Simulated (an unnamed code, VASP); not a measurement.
**Cross-check of MgTiF6 between VASP and the unnamed code**

Wanted: the spread between two codes on one cell, functional and k mesh. The cell is taken from a series of runs on this material, whose earlier steps may have relaxed, scaled, displaced or heated it; both programs get it as it stands.

Main program and level: unnamed code; plane waves, with VASP 6.6.1 beside it; G0W0 gap at r2SCAN.

## Step 1: The starting structure

The structure is trigonal, space group R-3 (No. 148). Conventional cell: a = 5.217 Å, b = 5.217 Å, c = 13.334 Å, α = 90.00°, β = 90.00°, γ = 120.00°. Nearest to Mg lie 6 F at 1.97 Å. Ti has 6 F at 1.87 Å nearest. Nearest to F lie 1 Ti at 1.87 Å and 1 Mg at 1.97 Å. F has 1 Ti at 1.87 Å and 1 Mg at 1.97 Å nearest. Nearest to F lie 1 Ti at 1.87 Å and 1 Mg at 1.97 Å. Farther neighbours and most contacts between anions are not listed.

## Step 2: VASP: G0W0 gap, r2SCAN

Quasiparticle shifts depend on high empty states and on the cores, so they are the hardest test of two PAW sets.

Lines of VASP's logs that name or quote its potential files are left out.

The run reads the wave functions of an earlier VASP run, which isn't shown here.

INCAR reads:

```
SYSTEM = MgTiF6
PREC = Accurate
ENCUT = 520
ISMEAR = 0
SIGMA = 0.01
LREAL = Auto
METAGGA = R2SCAN
LASPH = .TRUE.
NBANDS = 568
ALGO = EVGW0
NELMGW = 1
ENCUTGW = 60
NOMEGA = 64
PRECFOCK = Fast
NBANDSGW = 136
LWAVE = .FALSE.
LCHARG = .FALSE.
```

POSCAR reads:

```
MgTiF6
1.0
    5.2165601878      3.0117824288      8.8890151280
   -2.6082800939      1.5058912144      4.4445075640
    0.0000000000     -6.0235648574      8.8890151280
Mg Ti F
4 4 24
Direct
    0.2500000000      0.5000000000      0.2500000000
    0.2500000000      0.5000000000      0.7500000000
    0.7500000000      0.5000000000      0.2500000000
    0.7500000000      0.5000000000      0.7500000000
    0.0000000000      0.0000000000      0.0000000000
    0.0000000000      0.0000000000      0.5000000000
    0.5000000000      0.0000000000      0.0000000000
    0.5000000000      0.0000000000      0.5000000000
    0.3358088250      0.8424555800      0.1211221650
    0.4212277900      0.2422443300      0.3358088250
    0.3788778350      0.3283823500      0.0787722100
    0.0787722100      0.7577556700      0.1641911750
    0.1641911750      0.1575444200      0.3788778350
    0.1211221650      0.6716176500      0.4212277900
    0.3358088250      0.8424555800      0.6211221650
    0.4212277900      0.2422443300      0.8358088250
    0.3788778350      0.3283823500      0.5787722100
    0.0787722100      0.7577556700      0.6641911750
    0.1641911750      0.1575444200      0.8788778350
    0.1211221650      0.6716176500      0.9212277900
    0.8358088250      0.8424555800      0.1211221650
    0.9212277900      0.2422443300      0.3358088250
    0.8788778350      0.3283823500      0.0787722100
    0.5787722100      0.7577556700      0.1641911750
    0.6641911750      0.1575444200      0.3788778350
    0.6211221650      0.6716176500      0.4212277900
    0.8358088250      0.8424555800      0.6211221650
    0.9212277900      0.2422443300      0.8358088250
    0.8788778350      0.3283823500      0.5787722100
    0.5787722100      0.7577556700      0.6641911750
    0.6641911750      0.1575444200      0.8788778350
    0.6211221650      0.6716176500      0.9212277900
```

KPOINTS reads:

```
Automatic mesh
0
Gamma
1 2 1
0 0 0
```

Potentials, in the order of the species: Mg_sv_GW, Ti_sv_GW and F_GW (PBE family, release 64).

The run is started by

```bash
$ export OMP_NUM_THREADS=3
$ mpirun -np 1 vasp_std
```

Numbers of over 12 decimals in the logs are rounded to 6 here.

Output:

```text
[banner, memory and clock lines left out]
running    1 mpi-ranks, on    1 nodes
[...]
Offloading initialized ...    1 GPUs detected
[...]
|                                                                             |
|               ----> ADVICE to this user running VASP <----                  |
|                                                                             |
|     You enforced a specific xc type in the INCAR file but a different       |
|     [... a line on the potential file left out ...]
|     I HOPE YOU KNOW WHAT YOU ARE DOING!                                     |
|                                                                             |

|                                                                             |
|           W    W    AA    RRRRR   N    N  II  N    N   GGGG   !!!           |
|           W    W   A  A   R    R  NN   N  II  NN   N  G    G  !!!           |
|           W    W  A    A  R    R  N N  N  II  N N  N  G       !!!           |
[...]
|                                                                             |
|           W    W    AA    RRRRR   N    N  II  N    N   GGGG   !!!           |
|           W    W   A  A   R    R  NN   N  II  NN   N  G    G  !!!           |
|           W    W  A    A  R    R  N N  N  II  N N  N  G       !!!           |
|           W WW W  AAAAAA  RRRRR   N  N N  II  N  N N  G  GGG   !            |
|           WW  WW  A    A  R   R   N   NN  II  N   NN  G    G                |
|           W    W  A    A  R    R  N    N  II  N    N   GGGG   !!!           |
|                                                                             |
|     Your reciprocal lattice and k-lattice belong to different lattice       |
|     classes:                                                                |
|                                                                             |
|        The reciprocal lattice is base-centered monoclinic,                  |
|        whereas your k-lattice is rhombohedral (trigonal).                   |
|                                                                             |
|     Results are often still useful ...                                      |
|                                                                             |

 entering main loop
[key lines of the parts left out:]
E-fermi :   0.1314
```

Parts of OUTCAR (step 2):

```text
 QP shifts <psi_nk| G(iteration)W_0 |psi_nk>: iteration 1
 for sc-GW calculations column KS-energies equals QP-energies in previous step
 and V_xc(KS)=  KS-energies - (<T + V_ion + V_H > + <T+V_H+V_ion>^1  + <V_x>^1)
 k-point   1 :       0.0000    0.0000    0.0000
  band No.  KS-energies  QP-energies   sigma(KS)   V_xc(KS)     V^pw_x(r,r')   Z            occupation Imag(sigma)
    ...
    125      -2.6638      -4.3587     -25.7157     -23.5290     -30.6986       0.7751       2.0000       0.3577
    126      -2.5652      -4.2444     -25.8185     -23.6553     -30.7930       0.7763       2.0000       0.3541
    127      -2.5209      -4.2013     -25.8717     -23.7084     -30.8567       0.7768       2.0000       0.3533
    128      -2.5209      -4.2013     -25.8717     -23.7084     -30.8567       0.7768       2.0000       0.3533
    129       2.7838       5.8785     -16.6496     -20.6499     -11.9116       0.7736       0.0000      -0.3340
    130       2.7926       5.8724     -16.7037     -20.6985     -11.9952       0.7710       0.0000      -0.3326
    131       2.7926       5.8724     -16.7037     -20.6985     -11.9952       0.7710       0.0000      -0.3326
    132       2.7926       5.8724     -16.7037     -20.6985     -11.9952       0.7710       0.0000      -0.3326
    ...

[... 3 further parts left out ...]
[key lines of the parts left out:]
E-fermi :   0.1314
```

## Step 3: unnamed code: G0W0 gap, r2SCAN

The unnamed code runs on its default PAW (the set named soft_2) files.

The same cell, functional and mesh now go to the unnamed code, which takes its cutoff from its data sets.

input.yaml reads:

```yaml
crystal:
  lattice:
    - [5.2165601878, 3.0117824288, 8.889015128]
    - [-2.6082800939, 1.5058912144, 4.444507564]
    - [0.0, -6.0235648574, 8.889015128]
  atoms:
    - { symbol: Mg, position: [0.25, 0.5, 0.25] }
    - { symbol: Ti, position: [0.0, 0.0, 0.0] }
    - { symbol: F, position: [0.335808825, 0.84245558, 0.121122165] }
    - { symbol: F, position: [0.42122779, 0.24224433, 0.335808825] }
    - { symbol: F, position: [0.378877835, 0.32838235, 0.07877221] }
    - { symbol: F, position: [0.07877221, 0.75775567, 0.164191175] }
    - { symbol: F, position: [0.164191175, 0.15754442, 0.378877835] }
    - { symbol: F, position: [0.121122165, 0.67161765, 0.42122779] }
    - { symbol: Mg, position: [0.25, 0.5, 0.75] }
    - { symbol: Ti, position: [0.0, 0.0, 0.5] }
    - { symbol: F, position: [0.335808825, 0.84245558, 0.621122165] }
    - { symbol: F, position: [0.42122779, 0.24224433, 0.835808825] }
    - { symbol: F, position: [0.378877835, 0.32838235, 0.57877221] }
    - { symbol: F, position: [0.07877221, 0.75775567, 0.664191175] }
    - { symbol: F, position: [0.164191175, 0.15754442, 0.878877835] }
    - { symbol: F, position: [0.121122165, 0.67161765, 0.92122779] }
    - { symbol: Mg, position: [0.75, 0.5, 0.25] }
    - { symbol: Ti, position: [0.5, 0.0, 0.0] }
    - { symbol: F, position: [0.835808825, 0.84245558, 0.121122165] }
    - { symbol: F, position: [0.92122779, 0.24224433, 0.335808825] }
    - { symbol: F, position: [0.878877835, 0.32838235, 0.07877221] }
    - { symbol: F, position: [0.57877221, 0.75775567, 0.164191175] }
    - { symbol: F, position: [0.664191175, 0.15754442, 0.378877835] }
    - { symbol: F, position: [0.621122165, 0.67161765, 0.42122779] }
    - { symbol: Mg, position: [0.75, 0.5, 0.75] }
    - { symbol: Ti, position: [0.5, 0.0, 0.5] }
    - { symbol: F, position: [0.835808825, 0.84245558, 0.621122165] }
    - { symbol: F, position: [0.92122779, 0.24224433, 0.835808825] }
    - { symbol: F, position: [0.878877835, 0.32838235, 0.57877221] }
    - { symbol: F, position: [0.57877221, 0.75775567, 0.664191175] }
    - { symbol: F, position: [0.664191175, 0.15754442, 0.878877835] }
    - { symbol: F, position: [0.621122165, 0.67161765, 0.92122779] }
kpoints:
  mp_grid: { grid: [1, 2, 1] }
hamiltonian:
  xc: r2scan
scf:
  occupations: { method: fixed }
gw:
  n_empty_bands: 440
  ecut_chi: 60.0
  qp_bands: [v1, c1]
  qp_kpoints: band_edges
  screening: { model: contour_deformation }
```

The run is started by

```bash
$ dft run input.yaml --threads 16 --pin off --max-ram 36864MiB --backend cpu --events-out ev --progress --plain --runs-dir out
```

Output:

```text
Engine: dft, aarch64-unknown-linux-gnu
Pseudopotentials: kind: paw
Pseudopotential: Mg, paw, valence charge 10, recommended cutoff 500 eV (meta_gga), Mg.paw
Pseudopotential: Ti, paw, valence charge 12, recommended cutoff 500 eV (meta_gga), Ti.paw
Pseudopotential: F, paw, valence charge 7, recommended cutoff 500 eV (meta_gga), F.paw
Functional definition: r2SCAN
  parameter k0 = 0.174
  parameter k1 = 0.065
  parameter a1 = 4.9479
  exchange = r2scan_x(k0 = k0, k1 = k1, a1 = a1)
  correlation = r2scan_c
Crystal: 32 atoms, lattice volume = 418.970 Å³
Basis set: ecut = 500 eV, 10605 PW (Γ), exchange–correlation on 320×160×320 points (64 copies of the dense FFT grid, shifted against one another)
Bands: 160, of which v1, the nominal top of the filled ones, is band 128 counted from 1 (127 counted from 0)
Symmetry: 8 space group operations
Space group: R-3 (ITA 148), of the structure as read, at distance tolerance 7.5e-5 Å
k-points: 2
Non-local potential: Mg, projectors of the file, l = 0: 3, l = 1: 2, l = 2: 1
Non-local potential: Ti, projectors of the file, l = 0: 3, l = 1: 2, l = 2: 3, l = 3: 1
Non-local potential: F, projectors of the file, l = 0: 2, l = 1: 2, l = 2: 1
PAW form: soft (Blöchl's): semilocal exchange-correlation on the pseudo side does not see the compensation charge
PAW frozen core: Mg, regenerated for the run's functional (the file was generated under x = pbe(κ = 0.804, μ = 0.219515), c = pbe(β = 0.066725))
PAW frozen core: Ti, regenerated for the run's functional (the file was generated under x = pbe(κ = 0.804, μ = 0.219515), c = pbe(β = 0.066725))
PAW frozen core: F, regenerated for the run's functional (the file was generated under x = pbe(κ = 0.804, μ = 0.219515), c = pbe(β = 0.066725))
PAW one-centre angular grid: Mg, 302 points (default); XC on 224 Gauss nodes
PAW one-centre angular grid: Ti, 590 points (default); XC on 160 Gauss nodes
PAW one-centre angular grid: F, 302 points (default); XC on 160 Gauss nodes
Initial density: superposition of atomic densities (neutral atoms: chi_scale 0, normalization atom), corrected by the library's trained network
Initial wavefunctions: pseudopotential atomic-orbital guess
Functional: x = r2scan, c = r2scan; τ floored in thin density (d = 2e-4 eV/Å³)
SCF iter   1: F=—  HF=-37207.996264 eV  |F-HF|=—  |Δ(HF+E_count)|=         —  Δρ=1.78e-2  dr2=1.64e0  dr2_τ=1.04e0  ethr=1.77e-3  ⟨swp⟩=4.0  Hψ=1065  notcnv=0  defer=39
preconditioner: auto → Resta (q_TF=auto, 2.513 Å⁻¹)  ε∞=3.5  [insulator: Δε(μ)=6.002 eV  Ē_g=15.786 eV  n_scr=110 (ndim 8)  ℏωp=25.1 eV  f_vac=0.224  ε∞_Penn≈3.5]
SCF iter   2: F=—  HF=-37208.147137 eV  |F-HF|=—  |Δ(HF+E_count)|=   1.51e-1  Δρ=8.04e-3  dr2=1.14e-1  dr2_τ=5.49e-2  ethr=6.39e-4  ⟨swp⟩=3.0  Hψ=617  notcnv=0  defer=55
SCF iter   3: F=—  HF=-37208.134914 eV  |F-HF|=—  |Δ(HF+E_count)|=   1.22e-2  Δρ=2.57e-3  dr2=1.20e-2  dr2_τ=2.18e-3  ethr=4.47e-5  ⟨swp⟩=2.0  Hψ=496  notcnv=0  defer=47
SCF iter   4: F=—  HF=-37208.135530 eV  |F-HF|=—  |Δ(HF+E_count)|=   6.16e-4  Δρ=7.65e-4  dr2=1.02e-3  dr2_τ=2.17e-4  ethr=4.68e-6  ⟨swp⟩=2.0  Hψ=432  notcnv=0  defer=56
SCF iter   5: F=—  HF=-37208.135574 eV  |F-HF|=—  |Δ(HF+E_count)|=   4.47e-5  Δρ=9.05e-5  dr2=2.95e-5  dr2_τ=3.90e-6  ethr=3.99e-7  ⟨swp⟩=2.0  Hψ=478  notcnv=0  defer=58
SCF iter   6: F=—  HF=-37208.135599 eV  |F-HF|=—  |Δ(HF+E_count)|=   2.41e-5  Δρ=1.95e-5  dr2=1.36e-6  dr2_τ=1.69e-7  ethr=1.15e-8  ⟨swp⟩=2.5  Hψ=571  notcnv=0  defer=40
SCF iter   7: F=—  HF=-37208.135601 eV  |F-HF|=—  |Δ(HF+E_count)|=   2.65e-6  Δρ=6.49e-6  dr2=2.15e-7  dr2_τ=1.18e-8  ethr=3.91e-11  ⟨swp⟩=10.0  Hψ=1357  notcnv=0
SCF iter   8: F=-37208.135601 eV  HF=-37208.135601 eV  |F-HF|=7.86e-9  |Δ(HF+E_count)|=   1.56e-7  Δρ=3.46e-6  dr2=3.82e-8  dr2_τ=2.67e-9  ethr=3.91e-11  ⟨swp⟩=4.0  Hψ=778  notcnv=0
SCF 1 converged in 8 iterations: F = -37208.135601 eV  dr2 = 3.82e-8
  greatest PAW one-centre occupation: 1.000 electrons in one spin orbital (limit 2), on the Mg atom at site 24 (counted from 0), in its partial waves of l = 0
NSCF: frozen V_eff on 2 k-points
G₀W₀ screening: q 1/2
[... further progress lines ...]
NSCF: frozen V_eff on 1 k-points
NSCF: frozen V_eff on 1 k-points
[...]
SCF converged after 8 iterations
Free energy (F): -37208.135601 eV
Harris-Foulkes:  -37208.135601 eV  (|F-HF|=7.86e-9)
Internal energy: -37208.135601 eV  (E = F + TS)
E sigma→0 (E₀):  -37208.135601 eV
Fermi energy:    -0.180934 eV
--- Per-component energies (eV) ---
  E_band       = -4022.294567
  E_kinetic    = 6387.526885
  E_local      = -28030.201916  (includes V_loc(G=0)·N_el)
  E_nonlocal   = 2126.582721
  E_hartree    = 10630.823699
  E_xc         = -2388.192378
  E_vxc        = -3489.406890  (∫ρ·V_xc dr)
  E_paw        = -10270.043557  (= ΣΔE_a)
  E_vpaw       = -2533.689547  (= ΣTr[D̂ρ^β])
  E_aug_tail   = 0.024923  (compensation charges beyond the density's cutoff)
  E_vtau       = 255.227369  (kinetic-family band-sum trace: ∫τ·v_τ [+ j·A + Jᵃ·Aᵃ] dr)
  E_ewald      = -15662.783920
  E_core_change = -1.872058  (= ΣΔE_core)
  E_smearing   = -0.000000  (= −TS)
  E_closure    = -0.000000  (closes the sum)
  Σ components = -37208.135601   (vs F -37208.135601, Δ=0.00e0)
--- Band table (eV) ---
  k-point 0: bands = [... 124 lower, -0.3235, -0.2254, -0.1810, -0.1809, 5.1391, 5.1473, 5.1473, 5.1475, ... 28 higher]
  k-point 1: bands = [... 124 lower, -0.4213, -0.3235, -0.2254, -0.2254, 5.1391, 5.1391, 5.1568, 5.1907, ... 28 higher]
--- G₀W₀: contour deformation, 6 samples at zero and on the imaginary axis and 0 off it, 2 q-points, 440 empty bands' worth ---
  eigenvalues of the whole cell's RPA ε∞ on this k-mesh (on a slab, of 1 + 4πα/V) = 2.1590, 2.1590, 2.1800; static W/v taken at q = 0 is 0.461711
  bands read: the sum over 568 bands ends inside a degenerate multiplet in 1 slot, whose members it reads at an even weight; the widest, k=0: bands 568 to 569 (counted from 1) at 1/2 each
  gw.qp_kpoints: band_edges: 2 of 2 stored k-points solved, in 1 pass; an edge of the gap read off the rows below is read off those points alone
  `?` marks the rows in doubt; gw_qp.tsv's column doubts and the gw_qp event give each row's grounds
    ik  band        ε_KS         Σx   Σc(E_QP)       V_xc       Z   E_QP_lin       E_QP  E_QP is
     0   128     -0.1809   -32.2194     5.6758   -25.0533  0.7724    -1.7112    -1.6712  root
     0   129      5.1391   -14.3163    -5.8628   -23.0455  0.7759     8.1498     8.0055  root ?
     1   128     -0.2254   -32.1537     5.6623   -24.9994  0.7722    -1.7578    -1.7175  root
     1   129      5.1391   -14.3163    -5.8629   -23.0455  0.7759     8.1498     8.0054  root ?
```

The job ended after 27 s (16 threads of Arm Neoverse V2, shared host; peak memory 3.4 GiB).

## Step 4: Differences

Known differences besides the potentials themselves: VASP keeps PBE cores, the unnamed code makes them for the functional; fixed occupations in the unnamed code, narrow Gaussian smearing in VASP; the cutoff is 500 eV in the unnamed code and 520 eV in VASP (PREC = Accurate, projectors in real space); the unnamed code integrates over frequency by contour deformation, VASP on a grid of NOMEGA points; the unnamed code's G0W0 levels solve the quasiparticle equation, VASP's are linearised. Total energies have different zeros and are not compared.

The two programs side by side:

| quantity | unnamed code | VASP | difference |
| --- | --- | --- | --- |
| G0W0 gap on the mesh (eV) | 9.68 | 10.06 | -0.38 |
| Kohn-Sham gap under it (eV) | 5.32 | 5.30 | +0.02 |

## Step 5: What came out

| Item | Value |
| --- | --- |
| difference in G0W0 gap on the mesh (G0W0 gap, r2SCAN) | -0.38 eV |

The difference in G0W0 gap on the mesh is -0.38 eV (G0W0 gap, r2SCAN). Part of the difference in the G0W0 gap can come from VASP's linearised levels. Such differences can come from data sets, numerical settings and the points named under the comparisons, not from the functional's error against experiment.

## A fault in the set-up: too few frequencies

One setting of VASP's run of step 2 needs a second look, although the log doesn't warn of it: the frequency grid. NOMEGA = 64 has to cover frequencies up to 388 eV, and near 10 eV its points are 1.80 eV apart. Unless CSHIFT is set, fewer frequencies also mean a wider broadening of the response, and a wide broadening shifts the quasiparticle levels.

The cure is more frequencies, with the end of the grid's dense part (OMEGAMAX) set by hand. CSHIFT is fixed as well, or the broadening would change with every grid. After a fresh ground state and empty bands, the GW step runs with these changes:

```diff
-NOMEGA = 64
+NOMEGA = 384
+MAXMEM = 1400
+OMEGAMAX = 30
+CSHIFT = 0.2
```

MAXMEM only caps each rank's memory. Started by `mpirun -np 8 vasp_std`, it gives these band edges in OUTCAR:

```text
 k-point   1 :       0.0000    0.0000    0.0000
  band No.  KS-energies  QP-energies   sigma(KS)   V_xc(KS)     V^pw_x(r,r')   Z            occupation Imag(sigma)
    ...
    128      -2.5209      -4.1293     -25.7966     -23.7085     -30.8567       0.7702       2.0000       0.0549
    ...
 k-point   2 :       0.0000    0.5000    0.0000
  band No.  KS-energies  QP-energies   sigma(KS)   V_xc(KS)     V^pw_x(r,r')   Z            occupation Imag(sigma)
    ...
    129       2.7838       5.8166     -16.7118     -20.6497     -11.9121       0.7702       0.0000      -0.0542
```

All runs of the test:

| run | NOMEGA | OMEGAMAX (eV) | CSHIFT (eV) | spacing near 10 eV (eV) | gap (eV) |
| --- | --- | --- | --- | --- | --- |
| first run | 64 | default | default | 1.80 | 10.061 |
| the same again | 64 | default | default | 1.80 | 10.061 |
| test | 192 | 30 | 0.4 | 0.31 | 9.954 |
| test | 192 | 30 | 0.2 | 0.31 | 9.959 |
| rerun | 384 | 30 | 0.2 | 0.15 | 9.946 |

Doubling the grid from 192 to 384 points moves the gap by 13 meV. Halving the broadening from 0.4 to 0.2 eV moves it by 5 meV. That leaves about 0.02 eV of doubt from the frequency integration. The first run was on 1 × NVIDIA H100 80GB HBM3 (shared with other runs) with 1 MPI rank × 3 threads of AMD EPYC 7R13 (Zen 3), shared host. The new runs used another build of VASP 6.6.1, on 8 MPI ranks of AMD EPYC (Zen 3) in a virtual machine, shared host.

The quasiparticle gap on this mesh is 9.95 eV, not 10.06 eV: the first grid put it 0.12 eV (1 %) too high. The GW correction to the starting gap is +4.64 eV in place of +4.76 eV. Any other number that rests on VASP's first quasiparticle levels is still that of the coarse grid. Convergence in the bands, the response cutoff and the k mesh is a separate matter, which this test doesn't settle.

Beside the unnamed code, whose run is unchanged:

| quantity (eV) | unnamed code | VASP, first | VASP, rerun | difference, first | difference, rerun |
| --- | --- | --- | --- | --- | --- |
| G0W0 gap | 9.68 | 10.06 | 9.95 | -0.38 | -0.27 |

The two programs' G0W0 gaps were 0.38 eV apart, and now are 0.27 eV apart. Part of the first difference came from VASP's frequency grid.

[Lines on the potential files, build, host, timing and source positions are cut from VASP's logs without a mark.]

[Logs are printed without paths, hosts, clocks, repeated set-up lines and the standing remarks that a program may print on its own settings, such as how far it seeks lower states.]

[Hosts, paths, dates, database ids (printed as entryN), source tags and the programs' standing remarks are cut or masked in the printed files.]
